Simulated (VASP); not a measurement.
Wanted: the native input for a VASP 6.6.1 run.

* Task: G0W0 quasiparticle levels
* Functional: PBE
* Potentials or basis: VASP PAW PBE potentials, release 64 (Ti_sv_GW, O_GW)
* Cutoff: 500 eV
* k mesh: 4 × 4 × 4
* Occupations: gaussian, width 0.01 eV
* Spin: no spin polarisation
* Dipole correction: no
* GW scheme: G0W0
* GW iterations: 1
* Cutoff of the response function: 100
* Frequency points: 48
* Empty bands: 72
* Further INCAR settings: ALGO = EVGW0; EDIFF = 1e-08; NBANDS = 84

The system is TiO2.

```
Ti O
1.0
     0.00000    2.39683    2.39683
     2.39683    0.00000    2.39683
     2.39683    2.39683    0.00000
Ti O
1 2
Direct
  0.00000 0.00000 0.00000
  0.25000 0.25000 0.25000
  0.75000 0.75000 0.75000
```

One way to write it, as run:

POSCAR

```
TiO2
1.0
    0.0000000000      2.3968272579      2.3968272579
    2.3968272579      0.0000000000      2.3968272579
    2.3968272579      2.3968272579      0.0000000000
Ti O
1 2
Direct
    0.0000000000      0.0000000000      0.0000000000
    0.2500000000      0.2500000000      0.2500000000
    0.7500000000      0.7500000000      0.7500000000
```

INCAR.step1

```
SYSTEM = TiO2
PREC = Accurate
ENCUT = 500
EDIFF = 1E-8
ISMEAR = 0
SIGMA = 0.01
LREAL = .FALSE.
LASPH = .TRUE.
NELM = 60
ALGO = Normal
LWAVE = .TRUE.
LCHARG = .FALSE.
GGA = PE
```

INCAR.step2

```
SYSTEM = TiO2
PREC = Accurate
ENCUT = 500
EDIFF = 1E-8
ISMEAR = 0
SIGMA = 0.01
LREAL = .FALSE.
LASPH = .TRUE.
NELM = 1
ALGO = Exact
LWAVE = .TRUE.
LCHARG = .FALSE.
GGA = PE
NBANDS = 84
LOPTICS = .TRUE.
ISTART = 1
```

INCAR.step3

```
SYSTEM = TiO2
PREC = Accurate
ENCUT = 500
EDIFF = 1E-8
ISMEAR = 0
SIGMA = 0.01
LREAL = .FALSE.
LASPH = .TRUE.
ALGO = EVGW0
LWAVE = .FALSE.
LCHARG = .FALSE.
GGA = PE
NELMGW = 1
NBANDS = 84
ENCUTGW = 100.0
NOMEGA = 48
PRECFOCK = Fast
ISTART = 1
NBANDSGW = 20
```

KPOINTS

```
Automatic mesh
0
G
  4 4 4
  0 0 0
```

Potentials or basis: VASP PAW PBE potentials, release 64 (Ti_sv_GW, O_GW).

The run is started by

```sh
$ cat potpaw_PBE.64/Ti_sv_GW/POTCAR potpaw_PBE.64/O_GW/POTCAR > POTCAR
$ cp INCAR.step1 INCAR
$ mpirun -np 1 vasp_std > vasp.out
$ cp INCAR.step2 INCAR
$ mpirun -np 1 vasp_std > vasp.out
$ cp INCAR.step3 INCAR
$ mpirun -np 1 vasp_std > vasp.out
```

It gave:

```
Quasiparticle gap                                   : 2.46 eV
Least direct quasiparticle gap                      : 3.17 eV
Band gap of the starting levels on the mesh         : 1.14 eV
Least direct gap of the starting levels on the mesh : 1.85 eV
```

Caveat: the k points lie up to 0.57 Å⁻¹ apart; screening cutoff and mesh are small and nothing is extrapolated, so the quasiparticle values aren't converged.

It took 74 s on 1 thread of Intel(R) Xeon(R) 6975P-C (Granite Rapids) (shared host), peak memory 0.24 GiB.

A closer look at the VASP input:

The output of the VASP run above holds a warning:

```
Automatic setting of frequency mesh for GW failed. Frequency mesh
properly not suitable for determining QP energies. Consider
increasing number of kpoints.
```

The frequency grid, with NOMEGA = 48 and OMEGAMAX left to VASP, is too coarse for a Kohn–Sham gap of 1.14 eV. The warning speaks of k-points, but it appears when OMEGAMAX/NOMEGA is more than about half the Kohn–Sham gap, and a denser frequency grid ends it on the same k mesh.

The run was repeated with these lines in the INCAR, all else as before:

```
NOMEGA = 96
OMEGAMAX = 30
```

The warning no longer appears. A third run, with NOMEGA = 192, tests whether that is enough.

|  | first run | second run | third run |
| --- | --- | --- | --- |
| quasiparticle gap (eV) | 2.46 | 2.24 | 2.15 |
| least direct quasiparticle gap (eV) | 3.17 | 2.91 | 2.83 |

The gap is not yet settled: the two finer grids differ by 0.09 eV. VASP's default broadening (CSHIFT) shrinks with the grid's spacing, so finer grids also sharpen the poles, and the three values, 2.15 to 2.46 eV, show the uncertainty from this source. The k mesh, the bands and the response cutoff are unchanged, so this says nothing about their convergence.

All runs used VASP 6.6.1, the later ones in a build with local bug fixes that don't change this comparison. The second took 154 s on one core of an Intel Xeon Platinum 8375C, on a shared host.
